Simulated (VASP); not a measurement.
# 1T-PbI2 monolayer and its bilayer, part 6 of 8

What are the lattice, gap and band positions of 1T-PbI2 monolayer, and what does a second sheet change?

VASP 6.6.1, plane waves and PAW; the level of theory is named at each step.

So far, gap on the k-mesh (eV): step 2 (relaxing the monolayer) 2.94; step 8 (a rigid stacking) 2.78.

### Step 10. A rigid stacking

Level of this step: r2SCAN with rVV10; plane waves and PAW (Pb, I) (VASP).

Input file INCAR:

```
SYSTEM = PbI2
PREC = Normal
ENCUT = 350
EDIFF = 1E-05
NELM = 120
ISMEAR = 0
SIGMA = 0.03
LREAL = .FALSE.
ALGO = Normal
METAGGA = R2SCAN
LUSE_VDW = .TRUE.
IVDW_NL = 2
BPARAM = 11.95
CPARAM = 0.0093
LASPH = .TRUE.
NBANDS = 24
LORBIT = 11
LWAVE = .FALSE.
LCHARG = .FALSE.
KPAR = 4
IDIPOL = 3
LDIPOL = .TRUE.
DIPOL = 0.5 0.5 0.5
```

Input file POSCAR:

```
PbI2
1.0
    4.5559519000      0.0000000000      0.0000000000
   -2.2779759500      3.9455700838      0.0000000000
    0.0000000000      0.0000000000     27.6404177992
Pb I
2 4
Direct
    0.0000000000      0.0000000000      0.3757216900
    0.6666666700      0.3333333300      0.6242783100
    0.3333333300      0.6666666700      0.3075206800
    0.6666666700      0.3333333300      0.4439227000
    1.0000000000      0.0000000000      0.5560773000
    0.3333333300      0.6666666700      0.6924793200
```

Input file KPOINTS:

```
Automatic mesh
0
Gamma
9 9 1
0 0 0
```

The projector-augmented-wave data sets are Pb and I (PBE family, release 64).

On the command line:

```bash
$ mpirun -np 4 vasp_std
```

The log of the run:

```text
[... set-up lines as in an earlier step ...]
 entering main loop
       N       E                     dE             d eps       ncg     rms          rms(c)
Total rVV10 correction in eV:      1.6641181    63.8158212
Total rVV10 correction in eV:      1.6641181    63.8158212
Total rVV10 correction in eV:      1.6641181    63.8158212
Total rVV10 correction in eV:      1.6641181    63.8158212
DAV:   1     0.277480873853E+02    0.27748E+02   -0.94099E+03   576   0.802E+02
DAV:   2    -0.187260197019E+03   -0.21501E+03   -0.20920E+03   856   0.158E+02
DAV:   3    -0.217877950471E+03   -0.30618E+02   -0.30463E+02   712   0.673E+01
DAV:   4    -0.218941118458E+03   -0.10632E+01   -0.10608E+01   792   0.156E+01
DAV:   5    -0.218954717746E+03   -0.13599E-01   -0.13598E-01   728   0.222E+00    0.115E+01
Total rVV10 correction in eV:      1.6808981    63.8161593
Total rVV10 correction in eV:      1.6808981    63.8161593
Total rVV10 correction in eV:      1.6808981    63.8161593
Total rVV10 correction in eV:      1.6808981    63.8161593
[...]
Total rVV10 correction in eV:      1.7060657    63.8158444
DAV:  16    -0.213684230270E+03   -0.57031E-04   -0.11950E-05   504   0.222E-02    0.288E-02
Total rVV10 correction in eV:      1.7061161    63.8158203
Total rVV10 correction in eV:      1.7061161    63.8158203
Total rVV10 correction in eV:      1.7061161    63.8158203
Total rVV10 correction in eV:      1.7061161    63.8158203
DAV:  17    -0.213684263277E+03   -0.33007E-04   -0.45779E-06   472   0.129E-02    0.397E-02
Total rVV10 correction in eV:      1.7061231    63.8158159
Total rVV10 correction in eV:      1.7061231    63.8158159
Total rVV10 correction in eV:      1.7061231    63.8158159
Total rVV10 correction in eV:      1.7061231    63.8158159
DAV:  18    -0.213684267683E+03   -0.44063E-05   -0.10154E-06   288   0.716E-03
Total rVV10 correction in eV:      1.7061012    63.8158086
Total rVV10 correction in eV:      1.7061012    63.8158086
Total rVV10 correction in eV:      1.7061012    63.8158086
Total rVV10 correction in eV:      1.7061012    63.8158086
Total rVV10 correction in eV:      1.7061226    63.8158087
Total rVV10 correction in eV:      1.7061226    63.8158087
Total rVV10 correction in eV:      1.7061226    63.8158087
Total rVV10 correction in eV:      1.7061226    63.8158087
   1 F= -.21368427E+03 E0= -.21368427E+03  d E =-.543843E-16
```

Run time: 3.5 min. Hardware: 4 MPI ranks of Intel Xeon Platinum 8259CL at 2.50GHz (Skylake/Cascade Lake), shared host; peak memory 2.3 GiB; 14 min of CPU time.

From OUTCAR (step 10):

```text
  Total        0.0368076      0.0368076      0.2994877     -0.0000000     -0.0000000      0.0000000
  in kB        0.1186901      0.1186901      0.9657307     -0.0000000     -0.0000000      0.0000000
  external PRESSURE =       0.4010370 kB  Pullay stress =       0.0000000 kB

 POSITION                                       TOTAL-FORCE (eV/Angst)
 -----------------------------------------------------------------------------------
      0.00000      0.00000     10.38510         0.000000      0.000000     -0.009238
      2.27798      1.31519     17.25531        -0.000000     -0.000000      0.009238
     -0.00000      2.63038      8.50000        -0.000000      0.000000      0.014400
      2.27798      1.31519     12.27021         0.000000      0.000000     -0.135079
      0.00000      0.00000     15.37021        -0.000000     -0.000000      0.135079
     -0.00000      2.63038     19.14042         0.000000     -0.000000     -0.014400
 -----------------------------------------------------------------------------------
    total drift:                                0.000010     -0.000006      0.000004

  FREE ENERGIE OF THE ION-ELECTRON SYSTEM (eV)
  ---------------------------------------------------
  free  energy   TOTEN  =      -213.6842676832 eV

  energy  without entropy=     -213.6842676832  energy(sigma->0) =     -213.68426768

[... 2 parts as in an earlier step ...]

[... 1 further part left out ...]
[key lines of the parts left out:]
E-fermi :  -2.1648
```

Energy at zero smearing: -213.68427 eV.

### Step 11. A rigid stacking

INCAR is that of step 10.

Input file POSCAR:

```
PbI2
1.0
    4.5559519000      0.0000000000      0.0000000000
   -2.2779759500      3.9455700838      0.0000000000
    0.0000000000      0.0000000000     27.6404177992
Pb I
2 4
Direct
    0.0000000000      0.0000000000      0.3757216900
    0.0000000000      0.0000000000      0.6242783100
    0.3333333300      0.6666666700      0.3075206800
    0.6666666700      0.3333333300      0.4439227000
    0.6666666700      0.3333333300      0.5560773000
    0.3333333300      0.6666666700      0.6924793200
```

KPOINTS is that of step 10.

On the command line:

```bash
$ mpirun -np 4 vasp_std
```

The log of the run:

```text
[... set-up lines as in an earlier step ...]
 entering main loop
       N       E                     dE             d eps       ncg     rms          rms(c)
Total rVV10 correction in eV:      1.6701125    63.8158286
Total rVV10 correction in eV:      1.6701125    63.8158286
Total rVV10 correction in eV:      1.6701125    63.8158286
Total rVV10 correction in eV:      1.6701125    63.8158286
DAV:   1     0.289228696815E+02    0.28923E+02   -0.94085E+03   576   0.802E+02
DAV:   2    -0.187321352795E+03   -0.21624E+03   -0.21098E+03   880   0.158E+02
DAV:   3    -0.217378571546E+03   -0.30057E+02   -0.29912E+02   728   0.670E+01
DAV:   4    -0.218342630383E+03   -0.96406E+00   -0.96228E+00   776   0.150E+01
DAV:   5    -0.218358216380E+03   -0.15586E-01   -0.15584E-01   776   0.229E+00    0.120E+01
Total rVV10 correction in eV:      1.6869693    63.8159034
Total rVV10 correction in eV:      1.6869693    63.8159034
Total rVV10 correction in eV:      1.6869693    63.8159034
Total rVV10 correction in eV:      1.6869693    63.8159034
[...]
Total rVV10 correction in eV:      1.7138269    63.8158023
DAV:  19    -0.213041897241E+03   -0.11495E-04   -0.10261E-06   288   0.654E-03    0.444E-03
Total rVV10 correction in eV:      1.7138260    63.8158027
Total rVV10 correction in eV:      1.7138260    63.8158027
Total rVV10 correction in eV:      1.7138260    63.8158027
Total rVV10 correction in eV:      1.7138260    63.8158027
DAV:  20    -0.213041908498E+03   -0.11256E-04   -0.32230E-07   288   0.444E-03    0.496E-03
Total rVV10 correction in eV:      1.7138249    63.8158028
Total rVV10 correction in eV:      1.7138249    63.8158028
Total rVV10 correction in eV:      1.7138249    63.8158028
Total rVV10 correction in eV:      1.7138249    63.8158028
DAV:  21    -0.213041907975E+03    0.52272E-06   -0.69323E-08   288   0.236E-03
Total rVV10 correction in eV:      1.7138145    63.8158165
Total rVV10 correction in eV:      1.7138145    63.8158165
Total rVV10 correction in eV:      1.7138145    63.8158165
Total rVV10 correction in eV:      1.7138145    63.8158165
Total rVV10 correction in eV:      1.7138239    63.8158069
Total rVV10 correction in eV:      1.7138239    63.8158069
Total rVV10 correction in eV:      1.7138239    63.8158069
Total rVV10 correction in eV:      1.7138239    63.8158069
   1 F= -.21304191E+03 E0= -.21304191E+03  d E =-.341481E-12
```

It took 4.2 min on 4 MPI ranks; peak memory 2.3 GiB.

Parts of OUTCAR (step 11):

```text
  Total       -0.3285307     -0.3285307      6.4933064      0.0000000     -0.0000000      0.0000000
  in kB       -1.0593833     -1.0593833     20.9383753      0.0000000     -0.0000000      0.0000000
  external PRESSURE =       6.2732029 kB  Pullay stress =       0.0000000 kB

 POSITION                                       TOTAL-FORCE (eV/Angst)
 -----------------------------------------------------------------------------------
      0.00000      0.00000     10.38510         0.000000     -0.000000     -0.200138
      0.00000      0.00000     17.25531         0.000000     -0.000000      0.200138
     -0.00000      2.63038      8.50000         0.000000     -0.000000      0.018741
      2.27798      1.31519     12.27021        -0.000000      0.000000     -1.726201
      2.27798      1.31519     15.37021        -0.000000      0.000000      1.726201
     -0.00000      2.63038     19.14042         0.000000      0.000000     -0.018741
 -----------------------------------------------------------------------------------
    total drift:                               -0.000004      0.000002      0.000000

  FREE ENERGIE OF THE ION-ELECTRON SYSTEM (eV)
  ---------------------------------------------------
  free  energy   TOTEN  =      -213.0419079748 eV

  energy  without entropy=     -213.0419079748  energy(sigma->0) =     -213.04190797

[... 2 parts as in an earlier step ...]

[... 1 further part left out ...]
[key lines of the parts left out:]
E-fermi :  -1.5084
```

Energy at zero smearing: -213.04191 eV.

### Step 12. A rigid stacking

INCAR is that of step 11.

Input file POSCAR:

```
PbI2
1.0
    4.5559519000      0.0000000000      0.0000000000
   -2.2779759500      3.9455700838      0.0000000000
    0.0000000000      0.0000000000     27.6404177992
Pb I
2 4
Direct
    0.0000000000      0.0000000000      0.3757216900
    0.3333333300      0.6666666700      0.6242783100
    0.3333333300      0.6666666700      0.3075206800
    0.6666666700      0.3333333300      0.4439227000
    0.0000000000      1.0000000000      0.5560773000
    0.6666666700      0.3333333300      0.6924793200
```

KPOINTS is that of step 11.

On the command line:

```bash
$ mpirun -np 4 vasp_std
```

The log of the run:

```text
[... set-up lines as in an earlier step ...]
 entering main loop
       N       E                     dE             d eps       ncg     rms          rms(c)
Total rVV10 correction in eV:      1.6639583    63.8158223
Total rVV10 correction in eV:      1.6639583    63.8158223
Total rVV10 correction in eV:      1.6639583    63.8158223
Total rVV10 correction in eV:      1.6639583    63.8158223
DAV:   1     0.291264714779E+02    0.29126E+02   -0.93956E+03   576   0.802E+02
DAV:   2    -0.187581995010E+03   -0.21671E+03   -0.21141E+03   864   0.157E+02
DAV:   3    -0.217908251487E+03   -0.30326E+02   -0.30169E+02   736   0.673E+01
DAV:   4    -0.218950764401E+03   -0.10425E+01   -0.10408E+01   768   0.154E+01
DAV:   5    -0.218965234647E+03   -0.14470E-01   -0.14469E-01   768   0.226E+00    0.115E+01
Total rVV10 correction in eV:      1.6806367    63.8161539
Total rVV10 correction in eV:      1.6806367    63.8161539
Total rVV10 correction in eV:      1.6806367    63.8161539
Total rVV10 correction in eV:      1.6806367    63.8161539
[...]
Total rVV10 correction in eV:      1.7061931    63.8160565
DAV:  10    -0.213689997740E+03    0.62891E-03   -0.22065E-02   600   0.795E-01    0.131E+00
Total rVV10 correction in eV:      1.7051729    63.8160349
Total rVV10 correction in eV:      1.7051729    63.8160349
Total rVV10 correction in eV:      1.7051729    63.8160349
Total rVV10 correction in eV:      1.7051729    63.8160349
DAV:  11    -0.213689962618E+03    0.35122E-04   -0.32257E-03   576   0.304E-01    0.533E-01
Total rVV10 correction in eV:      1.7053250    63.8160242
Total rVV10 correction in eV:      1.7053250    63.8160242
Total rVV10 correction in eV:      1.7053250    63.8160242
Total rVV10 correction in eV:      1.7053250    63.8160242
DAV:  12    -0.213689969589E+03   -0.69709E-05   -0.83833E-05   736   0.505E-02
Total rVV10 correction in eV:      1.7066480    63.8158084
Total rVV10 correction in eV:      1.7066480    63.8158084
Total rVV10 correction in eV:      1.7066480    63.8158084
Total rVV10 correction in eV:      1.7066480    63.8158084
Total rVV10 correction in eV:      1.7056327    63.8159358
Total rVV10 correction in eV:      1.7056327    63.8159358
Total rVV10 correction in eV:      1.7056327    63.8159358
Total rVV10 correction in eV:      1.7056327    63.8159358
   1 F= -.21368997E+03 E0= -.21368997E+03  d E =-.786040E-12
```

Run time: 2.4 min. Hardware: 4 MPI ranks; peak memory 2.2 GiB; 9.4 min of CPU time.

Parts of OUTCAR (step 12):

```text
  Total        0.3433425      0.3433425      0.5319708      0.0000000      0.0000000     -0.0000000
  in kB        1.1071453      1.1071453      1.7153979      0.0000000      0.0000000     -0.0000000
  external PRESSURE =       1.3098962 kB  Pullay stress =       0.0000000 kB

 POSITION                                       TOTAL-FORCE (eV/Angst)
 -----------------------------------------------------------------------------------
      0.00000      0.00000     10.38510        -0.000000      0.000000     -0.005800
     -0.00000      2.63038     17.25531        -0.000000      0.000000      0.007913
     -0.00000      2.63038      8.50000        -0.000000      0.000000     -0.013682
      2.27798      1.31519     12.27021         0.000000     -0.000000     -0.098335
      0.00000      0.00000     15.37021        -0.000000      0.000000      0.095360
      2.27798      1.31519     19.14042         0.000000     -0.000000      0.014545
 -----------------------------------------------------------------------------------
    total drift:                               -0.000008      0.000004      0.000287

  FREE ENERGIE OF THE ION-ELECTRON SYSTEM (eV)
  ---------------------------------------------------
  free  energy   TOTEN  =      -213.6899695890 eV

  energy  without entropy=     -213.6899695890  energy(sigma->0) =     -213.68996959

[... 2 parts as in an earlier step ...]

[... 1 further part left out ...]
[key lines of the parts left out:]
E-fermi :  -2.2156
```

Energy at zero smearing: -213.68997 eV.

### Going back: the electronic cycle stopped too early

The electronic cycle of the single point in step 12 ended like this:

```text
DAV:  10    -0.213689997740E+03    0.62891E-03   -0.22065E-02   600   0.795E-01    0.131E+00
DAV:  11    -0.213689962618E+03    0.35122E-04   -0.32257E-03   576   0.304E-01    0.533E-01
DAV:  12    -0.213689969589E+03   -0.69709E-05   -0.83833E-05   736   0.505E-02
```

It met EDIFF = 1e-05 eV while the density's residual, rms(c) in the last column, was still 0.053. EDIFF only tests the change in energy from one step to the next, and that can pause while the density is still moving.

The rerun has a tighter EDIFF. Changes to INCAR:

```diff
-EDIFF = 1E-05
+EDIFF = 1E-09
-NELM = 120
+NELM = 300
```

Started by `mpirun -np 4 vasp_std`, it ends with:

```text
DAV:  34    -0.213690220566E+03   -0.61004E-09   -0.21861E-10   392   0.156E-04
Total rVV10 correction in eV:      1.7060052    63.8158083
Total rVV10 correction in eV:      1.7060052    63.8158083
Total rVV10 correction in eV:      1.7060052    63.8158083
Total rVV10 correction in eV:      1.7060052    63.8158083
Total rVV10 correction in eV:      1.7060051    63.8158083
Total rVV10 correction in eV:      1.7060051    63.8158083
Total rVV10 correction in eV:      1.7060051    63.8158083
Total rVV10 correction in eV:      1.7060051    63.8158083
   1 F= -.21369022E+03 E0= -.21369022E+03  d E =-.203885E-11
```

The runs side by side:

| run | EDIFF (eV) | last rms(c) | energy (eV) | gap (eV) | largest force (eV/Å) | wall time |
| --- | --- | --- | --- | --- | --- | --- |
| first run | 1e-05 | 5.3e-02 | -213.6900 | 2.779 | 0.098 | 2.4 min |
| the same again | 1e-05 | 5.3e-02 | -213.6900 | 2.779 | 0.098 | 3.2 min |
| test | 1e-08 | 1.0e-04 | -213.6902 | 2.773 | 0.119 | 6.3 min |
| rerun | 1e-09 | 9.4e-07 | -213.6902 | 2.773 | 0.119 | 9.2 min |

The last two rows agree within 0.001 eV and 0.001 eV/Å, so these results are converged in this setting to about that. The first run was on 4 MPI ranks of Intel Xeon Platinum 8259CL at 2.50GHz (Skylake/Cascade Lake), shared host. The new runs used another build of VASP 6.6.1, on 4 MPI ranks of AMD EPYC (Zen 4) in a virtual machine, shared host.

Other runs of this study shared this setting, and were rerun too:

| run | quantity | first | rerun | wall time, on various hosts |
| --- | --- | --- | --- | --- |
| r2SCAN with rVV10 single point | gap (eV) | 2.776 | 2.770 | 2.3 min (4 ranks) → 5.1 min (4 ranks) |

The largest force goes from 0.098 to 0.119 eV/Å (+21.0 %). Single force components change by up to 0.024 eV/Å. These values supersede the first ones. Other numbers and conclusions above still rest on the first settings, and may be off too.

(Continued in part 7 of 8.)

[Lines on the potential files, build, host, timing and source positions are cut from VASP's logs without a mark.]

[Logs are printed without paths, hosts, clocks, repeated set-up lines and the standing remarks that a program may print on its own settings, such as how far it seeks lower states.]

[Hosts, paths, dates, database ids (printed as entryN), source tags and the programs' standing remarks are cut or masked in the printed files.]

[Runs that stopped without an error message from VASP are left out.]

[In band tables of VASP the shares of atoms and orbitals are scaled to a sum of 1 inside the atoms' spheres.]
